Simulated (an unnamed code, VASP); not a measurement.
# Ce in VASP and in the unnamed code

File POSCAR:

```
Ce
1.0
    0.0000000000      2.3390384114      2.3390384114
    2.3390384114      0.0000000000      2.3390384114
    2.3390384114      2.3390384114      0.0000000000
Ce
1
Direct
    0.0000000000      0.0000000000      0.0000000000
```

The input INCAR.step1:

```
SYSTEM = Ce
ALGO = Normal ; EDIFF = 1E-4
ENCUT = 520 ; GGA = PE
ISMEAR = -1 ; LASPH = .TRUE.
LCHARG = .FALSE. ; LREAL = .FALSE.
LWAVE = .TRUE. ; NBANDS = 12
NELM = 80 ; PREC = Accurate
SIGMA = 1.0
```

File INCAR.step2:

```
SYSTEM = Ce
ALGO = Normal ; EDIFF = 1E-6
ENCUT = 520 ; ISIF = 2
ISMEAR = -1 ; ISTART = 1
LASPH = .TRUE. ; LCHARG = .TRUE.
LELF = .TRUE. ; LMIXTAU = .TRUE.
LREAL = .FALSE. ; LVHAR = .TRUE.
LWAVE = .FALSE. ; METAGGA = R2SCAN
NBANDS = 12 ; NELM = 80
PREC = Accurate ; SIGMA = 1.0
```

The input KPOINTS:

```
k-points
0
G
  12 12 12
  0 0 0
```

Input for the unnamed code:

```yaml
crystal:
  lattice:
    - [0.0, 2.3390384114, 2.3390384114]
    - [2.3390384114, 0.0, 2.3390384114]
    - [2.3390384114, 2.3390384114, 0.0]
  atoms:
    - { symbol: Ce, position: [0.0, 0.0, 0.0] }
hamiltonian:
  xc: r2scan
  pseudopotentials:
    kind: paw
    paw:
      Ce: "pseudopotentials/Ce.paw"
basis:
  ecutwfc: 500
  fft_grid_basis: typed
kpoints:
  mp_grid: { grid: [12, 12, 12], shift: [0, 0, 0] }
magnetization:
  spin_polarized: false
scf:
  occupations: { method: fermi_dirac, width: 1.0 }
  lower_state_search: "off"
output:
  stress: true
```

Alike in both runs: task single point; functional r2SCAN; k mesh 12 × 12 × 12; occupations fermi-dirac, width 1 eV; no spin polarisation.

|  | VASP | unnamed code |
| --- | --- | --- |
| version | VASP 6.6.1 | unnamed code |
| potentials or method | VASP PAW PBE potentials, release 64 (Ce), cutoff 520 eV | plane waves (500 eV) with PAW, scalar-relativistic |
| valence electrons in the cell | 12 | 12 |

|  | VASP | unnamed code | unnamed code less VASP |
| --- | --- | --- | --- |
| pressure (GPa) | 16.3 | 19.1 | +2.71 |

VASP's potentials were made for PBE, not for r2SCAN.

Neither program's run includes spin-orbit coupling.

How long it took:

|  | VASP | unnamed code |
| --- | --- | --- |
| wall time | not given | 4.9 s |
| run on | 1 core | 2 threads |
| processor | Intel Xeon Platinum 8488C (Sapphire Rapids) | AMD EPYC 7R43 (Zen 3) |
| launch command | `mpirun -np 1 vasp_std > vasp.out` | `dft run input.yaml --threads 2 --pin off --max-ram 5120MiB --backend cpu --events-out ev --progress --plain --runs-dir out` |

Each time is that of a single run on a host shared with other jobs, which can slow it. A time includes anything else that the run computed. The unnamed code was a development build.

Refining the calculation:

There is a warning in the output of the VASP run above:

```
Your highest band is occupied at some k-points! Unless you are
performing a calculation for an insulator or semiconductor, without
unoccupied bands, you have included TOO FEW BANDS!! Please increase
the parameter NBANDS in file INCAR to ensure that the highest band
is unoccupied at all k-points. It is always recommended to include
a few unoccupied bands to accelerate the convergence of
molecular-dynamics runs (even for insulators or semiconductors),
since the presence of unoccupied bands improves wavefunction
prediction and helps to suppress 'band-crossings'.
```

With 12 bands the highest one wasn't always empty. A run without an empty band can't tell whether further states should be occupied, and if they should, its results are off.

The run was repeated with this line in the INCAR, all else as before:

```
NBANDS = 18
```

The warning no longer appears.

|  | first run | second run |
| --- | --- | --- |
| energy per atom, σ → 0 (eV) | -31.5036 | -31.4381 |
| pressure (GPa) | 16.34 | 18.81 |

With the change the energy per atom rises by 0.0655 eV and the pressure rises by 2.47 GPa. As far as this setting goes, the second run's values are the better ones. The other settings and the input cell are as before, and weren't tested.

Both runs used VASP 6.6.1, the later one in a build with local bug fixes that don't change this comparison.
